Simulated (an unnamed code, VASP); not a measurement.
# SnI2 in two plane-wave programs, part 2 of 2

One calculation is typed for both programs; each brings its own data sets. How far apart do they land? The cell is generated by rule, not measured, and may not be a known phase. The cell is taken from a series of VASP runs on this material, whose earlier steps may have relaxed, scaled or displaced it; both programs get it as it stands. Valence electrons are named where the data sets of a main pair hold unlike numbers.

VASP 6.6.1 and the unnamed code.

So far. Step 2 (unnamed code: single point, PBEsol): The run ends at a pressure of 1.67 GPa.

The structure was built from a prototype and need not be the compound's stable phase.

**5. The unnamed code: band structure, PBEsol, spin-orbit coupling**

Level of this step: the unnamed code beside VASP: Kohn-Sham DFT, plane waves, PBEsol, spin-orbit coupling (unnamed code).

The same path points are solved in both programs, so levels can be compared one by one.

The cell is taken from a series of VASP runs on this material, whose earlier steps may have relaxed, scaled or displaced it; both programs get it as it stands.

input.yaml

```yaml
crystal:
  lattice:
    - [0.0, 3.7828, 3.7828]
    - [3.7828, 0.0, 3.7828]
    - [3.7828, 3.7828, 0.0]
  atoms:
    - { symbol: Sn, position: [0.0, 0.0, 0.0] }
    - { symbol: I, position: [0.25, 0.25, 0.25] }
    - { symbol: I, position: [0.75, 0.75, 0.75] }
hamiltonian:
  xc: pbesol
  pseudopotentials: { kind: paw_fr }
magnetization:
  noncollinear: true
  spin_orbit: true
kpoints:
  mp_grid: { grid: [6, 6, 6] }
  band_path:
    path:
      - [0.0, 0.0, 0.0]
      - [0.16667, 0.0, 0.16667]
      - [0.33333, 0.0, 0.33333]
      - [0.5, 0.0, 0.5]
      - [0.5, 0.08333, 0.58333]
      - [0.5, 0.18333, 0.68333]
      - [0.5, 0.25, 0.75]
      - [0.45, 0.3, 0.75]
      - [0.40833, 0.34167, 0.75]
      - [0.35, 0.35, 0.7]
      - [0.225, 0.225, 0.45]
      - [0.075, 0.075, 0.15]
      - [0.03333, 0.03333, 0.03333]
      - [0.23333, 0.23333, 0.23333]
      - [0.4, 0.4, 0.4]
      - [0.51667, 0.46667, 0.51667]
      - [0.55833, 0.38333, 0.55833]
      - [0.60833, 0.28333, 0.60833]
      - [0.60833, 0.25, 0.64167]
      - [0.55833, 0.25, 0.69167]
      - [0.51667, 0.25, 0.73333]
      - [0.5, 0.3, 0.7]
      - [0.5, 0.38333, 0.61667]
      - [0.5, 0.48333, 0.51667]
      - [0.475, 0.475, 0.55]
      - [0.425, 0.425, 0.65]
      - [0.38333, 0.38333, 0.73333]
      - [0.59167, 0.18333, 0.59167]
      - [0.55, 0.1, 0.55]
      - [0.5, 0.0, 0.5]
    npoints: 1
scf:
  occupations: { method: gaussian, width: 0.02 }
  n_extra_bands: 14
output:
  forces: true
  stress: true
  eigenvalues: true
  write_density: true
  write_potential: true
  elf: true
  volumetric_format: npy
```

The run is started by

```
dft run input.yaml --threads 2 --pin off --max-ram 4608MiB --backend cpu --events-out ev --progress --plain --runs-dir out
```

Numbers of over 12 decimals in the logs are rounded to 6 here.

The log of the run:

```text
[...]
non-collinear run that drives no moment, with spin-orbit: no starting moment large enough to seed its density (crystal.atoms[].spin), no starting occupations that ask for one, no magnetisation constraint and no magnetic field, so the semilocal B_xc is pinned to zero
Crystal: 3 atoms, lattice volume = 108.261 Å³
[...]
k-point 0: bands = [... 44 lower, 5.5198, 5.5198, 5.5198, 5.5198, 7.9791, 7.9791, 8.6017, 8.6017, ... 10 higher]
  k-point 1: bands = [... 44 lower, 5.4020, 5.4020, 6.0896, 6.0896, 8.3013, 8.3013, 8.7386, 8.7386, ... 10 higher]
  k-point 2: bands = [... 44 lower, 5.1272, 5.1272, 6.5963, 6.5963, 9.0859, 9.0859, 9.5485, 9.5485, ... 10 higher]
  k-point 15: bands = [... 44 lower, 6.5564, 6.5564, 6.7420, 6.7420, 9.5032, 9.5032, 9.9220, 9.9220, ... 10 higher]
[key lines of the parts left out:]
SCF converged after 9 iterations
Magnetization: |M| = 0.0000 μB,  M = (+0.0000, +0.0000, +0.0000) μB
Free energy (F): -20823.478764 eV
Fermi energy:    7.395158 eV
P = ⅓ Tr σ = 1.7297 GPa (17.297 kbar)
```

The job ended after 18 s (2 threads of Intel Xeon at 2.60GHz (Ice Lake), shared host; peak memory 0.76 GiB; 36 s of CPU time).

**6. VASP: band structure, PBEsol, spin-orbit coupling**

The same cell, functional, mesh and smearing now go to VASP, with its own data sets.

INCAR

```
SYSTEM = SnI2
PREC = Accurate
ENCUT = 400
EDIFF = 1E-06
NELM = 100
ISMEAR = 0
SIGMA = 0.02
LREAL = .FALSE.
ALGO = Normal
GGA = PS
LNONCOLLINEAR = .TRUE.
MAGMOM = 0 0 0 0 0 0 0 0 0
NBANDS = 40
GGA_COMPAT = .FALSE.
LASPH = .TRUE.
LSORBIT = .TRUE.
LORBIT = 11
LWAVE = .FALSE.
LCHARG = .FALSE.
KPAR = 4
ISIF = 2
```

POSCAR

```
SnI2
1.0
    0.0000000000      3.7828000000      3.7828000000
    3.7828000000      0.0000000000      3.7828000000
    3.7828000000      3.7828000000      0.0000000000
Sn I
1 2
Direct
    0.0000000000      0.0000000000      0.0000000000
    0.2500000000      0.2500000000      0.2500000000
    0.7500000000      0.7500000000      0.7500000000
```

KPOINTS

```
Automatic mesh
0
Gamma
6 6 6
0 0 0
```

KPOINTS_OPT

```
Line mode
16
Line-mode
Reciprocal
  0.00000000   0.00000000   0.00000000 GAMMA
  0.50000000   0.00000000   0.50000000 X

  0.50000000   0.00000000   0.50000000 X
  0.50000000   0.25000000   0.75000000 W

  0.50000000   0.25000000   0.75000000 W
  0.37500000   0.37500000   0.75000000 K

  0.37500000   0.37500000   0.75000000 K
  0.00000000   0.00000000   0.00000000 GAMMA

  0.00000000   0.00000000   0.00000000 GAMMA
  0.50000000   0.50000000   0.50000000 L

  0.50000000   0.50000000   0.50000000 L
  0.62500000   0.25000000   0.62500000 U

  0.62500000   0.25000000   0.62500000 U
  0.50000000   0.25000000   0.75000000 W

  0.50000000   0.25000000   0.75000000 W
  0.50000000   0.50000000   0.50000000 L

  0.50000000   0.50000000   0.50000000 L
  0.37500000   0.37500000   0.75000000 K

  0.62500000   0.25000000   0.62500000 U
  0.50000000   0.00000000   0.50000000 X
```

PAW data sets: Sn_d and I (PBE family, release 64).

The run is started by

```
mpirun -np 4 vasp_ncl
```

The log of the run:

```text
[banner, memory and clock lines left out]
running    4 mpi-ranks, on    1 nodes
[...]
[... a notice as in an earlier step ...]

 LDA part: xc-table for (Slater+PW92), standard interpolation
 POSCAR, INCAR and KPOINTS ok, starting setup
[...]
entering main loop
       N       E                     dE             d eps       ncg     rms          rms(c)
DAV:   1     0.226914166170E+03    0.22691E+03   -0.10387E+04  1280   0.122E+03
DAV:   2     0.243202278608E+02   -0.20259E+03   -0.19360E+03  1344   0.334E+02
DAV:   3    -0.756486251385E+01   -0.31885E+02   -0.30794E+02  1552   0.133E+02
DAV:   4    -0.925913701602E+01   -0.16943E+01   -0.16880E+01  1480   0.335E+01
[...]
DAV:  12    -0.915923688529E+01   -0.18368E-04   -0.11790E-05  1312   0.170E-02    0.691E-03
DAV:  13    -0.915924085386E+01   -0.39686E-05   -0.41885E-06  1360   0.178E-02    0.489E-03
DAV:  14    -0.915924140342E+01   -0.54956E-06   -0.75774E-07  1072   0.454E-03
   1 F= -.91592414E+01 E0= -.91592414E+01  d E =-.314598E-35  mag=    -0.0000     0.0000     0.0000
 Start KPOINTS_OPT (optional k-point list driver)
k-point batch [1-16\160]
       N       E                     dE             ncg
DAV:   1     0.941242957528E+03   -0.34594E+04     1280
DAV:   2    -0.227705333218E+04   -0.32183E+04     1328
DAV:   3    -0.278378225988E+04   -0.50673E+03     1496
[... 3 lines left out ...]
DAV:   7    -0.281319309457E+04   -0.78838E-03     1864
DAV:   8    -0.281319310193E+04   -0.73628E-05     1536
DAV:   9    -0.281319310207E+04   -0.13453E-06      824
[...]
k-point batch [145-160\160]
       N       E                     dE             ncg
DAV:   1     0.101305149916E+04   -0.94176E+04     1296
DAV:   2    -0.225042046586E+04   -0.32635E+04     1344
DAV:   3    -0.278276785901E+04   -0.53235E+03     1560
[... 3 lines left out ...]
DAV:   7    -0.281109512527E+04   -0.43705E-03     1768
DAV:   8    -0.281109513117E+04   -0.59025E-05     1760
DAV:   9    -0.281109513129E+04   -0.11824E-06      904
```

Parts of OUTCAR (step 6):

```text
  Total        1.1709690      1.1709690      1.1709690      0.0000000      0.0000000     -0.0000000
  in kB       17.3294919     17.3294919     17.3294919      0.0000000      0.0000000     -0.0000000
  external PRESSURE =      17.3294919 kB  Pullay stress =       0.0000000 kB

 POSITION                                       TOTAL-FORCE (eV/Angst)
 -----------------------------------------------------------------------------------
      0.00000      0.00000      0.00000         0.000000     -0.000000      0.000000
      1.89140      1.89140      1.89140         0.000000      0.000000      0.000000
      5.67420      5.67420      5.67420        -0.000000     -0.000000     -0.000000
 -----------------------------------------------------------------------------------
    total drift:                                0.000000      0.000000      0.000000

  FREE ENERGIE OF THE ION-ELECTRON SYSTEM (eV)
  ---------------------------------------------------
  free  energy   TOTEN  =        -9.1592414034 eV
[... 25 lines left out ...]
    2        0.000   0.000   0.000   0.000
    3        0.000  -0.000   0.000  -0.000
--------------------------------------------------
tot         -0.000  -0.000   0.000  -0.000

[... 1 part as in an earlier step ...]

[... 2 further parts left out ...]
[key lines of the parts left out:]
E-fermi :   4.4687
```

The run ends at a pressure of 1.73 GPa.

**7. Side by side**

What differs besides the data sets and the points named for the pairs above, as far as they apply: spin-orbit coupling enters by fully relativistic files in the unnamed code and inside the spheres in VASP; the data sets hold 48 valence electrons in the unnamed code (on its fully relativistic PAW (standard-fr) files) and 28 in VASP. Total energies have different zeros and are not compared.

Compared:

| quantity | unnamed code | VASP | difference |
| --- | --- | --- | --- |
| pressure (GPa) | 1.73 | 1.73 | 0.00 |
| gap over the path points (eV) | 1.168 | 1.175 | -0.007 |

Levels at points of the path, from each program's valence-band top (eV; 8 filled, then empty):

| k (reciprocal lattice) | unnamed code | VASP |
| --- | --- | --- |
| 0.000 0.000 0.000 | -2.53 -2.53 -2.22 -2.22 -1.29 -1.29 -1.29 -1.29 1.17 1.17 1.79 1.79 1.79 1.79 | -2.55 -2.55 -2.20 -2.20 -1.31 -1.31 -1.31 -1.31 1.18 1.18 1.77 1.77 1.77 1.77 |
| 0.167 0.000 0.167 | -2.15 -2.15 -1.92 -1.92 -1.09 -1.09 -0.91 -0.91 1.22 1.22 2.10 2.10 2.35 2.35 | -2.17 -2.17 -1.90 -1.90 -1.11 -1.11 -0.93 -0.93 1.21 1.21 2.09 2.09 2.34 2.34 |
| 0.333 0.000 0.333 | -1.83 -1.83 -0.89 -0.89 -0.85 -0.85 -0.32 -0.32 1.43 1.43 3.30 3.30 3.50 3.50 | -1.82 -1.82 -0.89 -0.89 -0.85 -0.85 -0.33 -0.33 1.42 1.42 3.30 3.30 3.49 3.49 |
| 0.500 0.000 0.500 | -1.90 -1.90 -0.69 -0.69 -0.03 -0.03 0.00 0.00 1.76 1.76 3.83 3.83 3.98 3.98 | -1.89 -1.89 -0.69 -0.69 -0.05 -0.05 0.00 0.00 1.75 1.75 3.83 3.83 3.97 3.97 |
| 0.500 0.083 0.583 | -1.80 -1.80 -0.93 -0.93 -0.21 -0.21 -0.02 -0.02 2.14 2.14 3.58 3.58 3.86 3.86 | -1.80 -1.80 -0.94 -0.94 -0.23 -0.23 -0.02 -0.02 2.13 2.13 3.56 3.56 3.85 3.85 |
| 0.500 0.183 0.683 | -2.13 -2.13 -1.28 -1.28 -0.25 -0.25 -0.08 -0.08 2.76 2.76 3.07 3.07 3.60 3.60 | -2.12 -2.12 -1.29 -1.29 -0.26 -0.26 -0.08 -0.08 2.75 2.75 3.06 3.06 3.59 3.59 |
| 0.500 0.250 0.750 | -2.75 -2.75 -1.23 -1.23 -0.24 -0.24 -0.09 -0.09 2.75 2.75 3.19 3.19 3.43 3.43 | -2.75 -2.75 -1.24 -1.24 -0.24 -0.24 -0.10 -0.10 2.74 2.74 3.18 3.18 3.42 3.42 |
| 0.450 0.300 0.750 | -2.27 -2.27 -1.23 -1.23 -0.36 -0.36 -0.10 -0.10 2.81 2.81 3.14 3.14 3.51 3.51 | -2.27 -2.27 -1.24 -1.24 -0.37 -0.37 -0.11 -0.11 2.81 2.81 3.12 3.12 3.49 3.49 |
| 0.408 0.342 0.750 | -1.91 -1.91 -1.20 -1.20 -0.63 -0.63 -0.10 -0.10 2.87 2.87 3.21 3.21 3.51 3.51 | -1.90 -1.90 -1.21 -1.21 -0.64 -0.64 -0.11 -0.11 2.87 2.87 3.19 3.19 3.50 3.50 |
| 0.350 0.350 0.700 | -1.96 -1.96 -1.17 -1.17 -0.89 -0.89 -0.14 -0.14 2.95 2.95 3.24 3.24 3.44 3.44 | -1.95 -1.95 -1.18 -1.18 -0.90 -0.90 -0.14 -0.14 2.94 2.94 3.23 3.23 3.43 3.43 |

Among the levels compared at these points, filled levels agree within 20 meV and empty ones within 19 meV. The unnamed code's pressure holds a Pulay correction of 0.03 GPa; VASP's holds none.

**8. VASP: single point, PBEsol, spin-orbit coupling**

With cell and atoms fixed, the geometry can't cause a difference; cores, projectors, grids and the points listed under the comparison can.

Changes to INCAR since step 6:

```diff
@@ -3,3 +3,3 @@
 ENCUT = 400
-EDIFF = 1E-06
+EDIFF = 1E-08
 NELM = 100
@@ -20,2 +20 @@
 KPAR = 4
-ISIF = 2
```

POSCAR is that of step 6.

KPOINTS is that of step 6.

KPOINTS_OPT

```
points round the band edges
26
Reciprocal
  0.5000000000   0.0000000000   0.5000000000 1
  0.0000000000   0.0000000000   0.0000000000 1
  0.5000000000  -0.0048164105   0.4951835895 1
  0.5000000000   0.0048164105   0.5048164105 1
  0.4951835895   0.0000000000   0.4951835895 1
  0.5048164105   0.0000000000   0.5048164105 1
  0.4951835895  -0.0048164105   0.5000000000 1
  0.5048164105   0.0048164105   0.5000000000 1
  0.5000000000  -0.0180615396   0.4819384604 1
  0.5000000000   0.0180615396   0.5180615396 1
  0.4819384604   0.0000000000   0.4819384604 1
  0.5180615396   0.0000000000   0.5180615396 1
  0.4819384604  -0.0180615396   0.5000000000 1
  0.5180615396   0.0180615396   0.5000000000 1
  0.0000000000  -0.0048164105  -0.0048164105 1
 -0.0000000000   0.0048164105   0.0048164105 1
 -0.0048164105   0.0000000000  -0.0048164105 1
  0.0048164105   0.0000000000   0.0048164105 1
 -0.0048164105  -0.0048164105   0.0000000000 1
  0.0048164105   0.0048164105   0.0000000000 1
  0.0000000000  -0.0180615396  -0.0180615396 1
 -0.0000000000   0.0180615396   0.0180615396 1
 -0.0180615396   0.0000000000  -0.0180615396 1
  0.0180615396   0.0000000000   0.0180615396 1
 -0.0180615396  -0.0180615396   0.0000000000 1
  0.0180615396   0.0180615396   0.0000000000 1
```

The run is started by

```
mpirun -np 4 vasp_ncl
```

The log of the run:

```text
[... set-up lines as in an earlier step ...]
 entering main loop
       N       E                     dE             d eps       ncg     rms          rms(c)
[... 11 cycles as in an earlier step ...]
DAV:  12    -0.915923688868E+01   -0.18372E-04   -0.11823E-05  1488   0.170E-02    0.694E-03
DAV:  13    -0.915924085822E+01   -0.39695E-05   -0.42205E-06  1376   0.181E-02    0.491E-03
DAV:  14    -0.915924140129E+01   -0.54308E-06   -0.75388E-07  1392   0.444E-03    0.105E-03
DAV:  15    -0.915924154842E+01   -0.14713E-06   -0.32787E-07  1368   0.391E-03    0.103E-03
DAV:  16    -0.915924156579E+01   -0.17371E-07   -0.66852E-09  1128   0.600E-04    0.607E-04
DAV:  17    -0.915924158412E+01   -0.18328E-07   -0.22424E-09   912   0.360E-04    0.863E-05
DAV:  18    -0.915924159386E+01   -0.97371E-08   -0.53427E-10   800   0.205E-04
   1 F= -.91592416E+01 E0= -.91592416E+01  d E =-.383898E-35  mag=     0.0000    -0.0000    -0.0000
 Start KPOINTS_OPT (optional k-point list driver)
k-point batch [1-16\26]
       N       E                     dE             ncg
DAV:   1     0.987223752410E+03   -0.72248E+04     1304
DAV:   2    -0.226706340876E+04   -0.32543E+04     1376
DAV:   3    -0.277597766573E+04   -0.50891E+03     1560
DAV:   4    -0.280217808310E+04   -0.26200E+02     1488
[...]
DAV:   8    -0.280328103009E+04   -0.62976E-05     1768
DAV:   9    -0.280328103024E+04   -0.14798E-06     1696
DAV:  10    -0.280328103024E+04   -0.23329E-08      928
k-point batch [17-26\26]
       N       E                     dE             ncg
DAV:   1     0.315898275776E+04    0.42158E+03      800
DAV:   2     0.116851450824E+04   -0.19905E+04      840
DAV:   3     0.854275879801E+03   -0.31424E+03      952
DAV:   4     0.835915565131E+03   -0.18360E+02      800
[...]
DAV:   8     0.835210804450E+03   -0.60046E-05      904
DAV:   9     0.835210804321E+03   -0.12902E-06     1144
DAV:  10     0.835210804320E+03   -0.17252E-08      400
```

From OUTCAR (step 8):

```text
  Total        1.1745497      1.1745497      1.1745497      0.0000000      0.0000000      0.0000000
  in kB       17.3824842     17.3824842     17.3824842      0.0000000      0.0000000      0.0000000
  external PRESSURE =      17.3824842 kB  Pullay stress =       0.0000000 kB

 POSITION                                       TOTAL-FORCE (eV/Angst)
 -----------------------------------------------------------------------------------
      0.00000      0.00000      0.00000        -0.000000     -0.000000     -0.000000
      1.89140      1.89140      1.89140         0.000000      0.000000      0.000000
      5.67420      5.67420      5.67420        -0.000000     -0.000000     -0.000000
 -----------------------------------------------------------------------------------
    total drift:                                0.000000      0.000000      0.000000

  FREE ENERGIE OF THE ION-ELECTRON SYSTEM (eV)
  ---------------------------------------------------
  free  energy   TOTEN  =        -9.1592415939 eV
[... 5 lines left out ...]
------------------------------------------
    1        0.000   0.000   0.000   0.000
    2        0.000   0.000   0.000   0.000
    3        0.000   0.000   0.000   0.000
--------------------------------------------------
tot          0.000   0.000   0.000   0.000

 magnetization (y)
# of ion       s       p       d       tot
------------------------------------------
    1        0.000  -0.000  -0.000  -0.000
    2        0.000  -0.000  -0.000  -0.000
    3        0.000  -0.000  -0.000  -0.000
--------------------------------------------------
tot          0.000  -0.000  -0.000  -0.000

 magnetization (z)
# of ion       s       p       d       tot
------------------------------------------
    1        0.000  -0.000  -0.000   0.000
    2        0.000   0.000  -0.000  -0.000
    3        0.000   0.000  -0.000  -0.000
--------------------------------------------------
tot          0.000  -0.000  -0.000  -0.000

[... 2 parts as in an earlier step ...]

[... 1 further part left out ...]
[key lines of the parts left out:]
E-fermi :   4.4686
```

The run ends at a pressure of 1.74 GPa.

**9. The unnamed code: single point, PBEsol, spin-orbit coupling**

The same cell, functional, mesh and smearing now go to the unnamed code, which takes its cutoff from its data sets.

The cell is taken from a series of VASP runs on this material, whose earlier steps may have relaxed, scaled or displaced it; both programs get it as it stands.

input.yaml, the sections that differ from step 5:

```yaml
kpoints:
  mp_grid: { grid: [6, 6, 6] }
scf:
  occupations: { method: gaussian, width: 0.02 }
  n_extra_bands: 8
# crystal, hamiltonian, magnetization, output: as in step 5
```

The run is started by

```
dft run input.yaml --threads 2 --pin off --max-ram 4608MiB --backend cpu --events-out ev --progress --plain --runs-dir out
```

The log of the run:

```text
[...]
Crystal: 3 atoms, lattice volume = 108.261 Å³
Basis set: ecut = 420 eV, 2085 PW (Γ), exchange–correlation on 72×72×72 points (8 copies of the dense FFT grid, shifted against one another)
Bands: 56, of which v1, the nominal top of the filled ones, is band 48 counted from 1 (47 counted from 0)
Symmetry: 48 space group operations + 48 with time reversal
[...]
k-point 0: bands = [... 44 lower, 5.5198, 5.5198, 5.5198, 5.5198, 7.9791, 7.9791, 8.6017, 8.6017, ... 4 higher]
  k-point 1: bands = [... 44 lower, 5.4020, 5.4020, 6.0896, 6.0896, 8.3013, 8.3013, 8.7386, 8.7386, ... 4 higher]
  k-point 2: bands = [... 44 lower, 5.1272, 5.1272, 6.5963, 6.5963, 9.0859, 9.0859, 9.5485, 9.5485, ... 4 higher]
  k-point 15: bands = [... 44 lower, 6.5564, 6.5564, 6.7420, 6.7420, 9.5032, 9.5032, 9.9220, 9.9220, ... 4 higher]
[key lines of the parts left out:]
SCF converged after 9 iterations
Magnetization: |M| = 0.0000 μB,  M = (+0.0000, +0.0000, +0.0000) μB
Free energy (F): -20823.478764 eV
Fermi energy:    7.395160 eV
P = ⅓ Tr σ = 1.7297 GPa (17.297 kbar)
```

Elapsed: 9.2 s, on 2 threads; peak memory 0.72 GiB.

The run ends at a pressure of 1.73 GPa.

**10. Differences**

What differs besides the data sets and the points named for the pairs above, as far as they apply: the data sets hold 48 valence electrons in the unnamed code (on its fully relativistic PAW (standard-fr) files) and 28 in VASP. Total energies have different zeros and are not compared.

Both answers:

| quantity | unnamed code | VASP | difference |
| --- | --- | --- | --- |
| pressure (GPa) | 1.73 | 1.74 | -0.01 |
| gap as sampled (VASP's with further points off the mesh) (eV) | 1.168 | 1.175 | -0.007 |

The unnamed code's pressure holds a Pulay correction of 0.03 GPa; VASP's holds none.

**11. Results**

| Item | Value |
| --- | --- |
| difference in gap as sampled (VASP's with further points off the mesh) (single point, PBEsol) | 0.037 eV |
| largest difference of a filled level at the path points (band structure, PBEsol, spin-orbit coupling) | 20 meV |
| difference in gap as sampled (VASP's with further points off the mesh) (single point, PBEsol, spin-orbit coupling) | -0.0069 eV |

The difference in gap as sampled (VASP's with further points off the mesh) is 0.037 eV (single point, PBEsol), within the 0.08 eV picked in this series as the mark of a large difference. The data sets hold unlike numbers of valence electrons (48 in the unnamed code and 28 in VASP), so part of the differences may come from the potentials. 2 further pairs of this series are not shown here. Such differences can come from data sets, numerical settings and the points named under the comparisons, not from the functional's error against experiment.

**Correction: two gaps read on unlike k points**

Besides its 6×6×6 mesh, VASP's effective-mass run of SnI2 at PBEsol was given 26 more k points in KPOINTS_OPT, and its gap of 1.237 eV was read over all of them. It found its conduction bottom at (0.213, 0, 0.213), off the mesh. The unnamed code's gap is read on the mesh alone, so a comparison of the two mixes the programs' difference with one of sampling.

Below, "first run" is VASP's effective-mass run of SnI2 at PBEsol, whose input and log are not printed here. The rerun leaves KPOINTS_OPT out, so that both programs see the same points.

The runs side by side:

| run | k mesh | extra k points | gap (eV) |
| --- | --- | --- | --- |
| first run | 6×6×6 | 26 | 1.237 |
| the same again | 6×6×6 | 26 | 1.237 |
| rerun | 6×6×6 | 0 | 1.267 |

The first run was on 4 MPI ranks of AMD EPYC 9R45 (Zen 5), shared host. The later ones used another build of VASP 6.6.1, on AMD EPYC (Zen 3) in virtual machines on shared hosts.

On the mesh alone VASP's gap is 1.267 eV. The first run's 1.237 eV is the better estimate of the gap itself, since it saw more of the zone, but only the rerun's can be set beside the unnamed code's (differences are the unnamed code less VASP):

| gap (eV) | unnamed code | VASP, first | VASP, rerun | difference, first | difference, rerun |
| --- | --- | --- | --- | --- | --- |
| PBEsol effective-mass run (log not printed here) | 1.274 | 1.237 | 1.267 | +0.037 | +0.007 |

For this pair, the last column replaces the difference in the gap given above, and any verdict drawn from it.

[Lines on the potential files, build, host, timing and source positions are cut from VASP's logs without a mark.]

[Logs are printed without paths, hosts, clocks, repeated set-up lines and the standing remarks that a program may print on its own settings, such as how far it seeks lower states.]

[Hosts, paths, dates, database ids (printed as entryN), source tags and the programs' standing remarks are cut or masked in the printed files.]

[VASP runs that did not converge can be left out without a line of their own.]
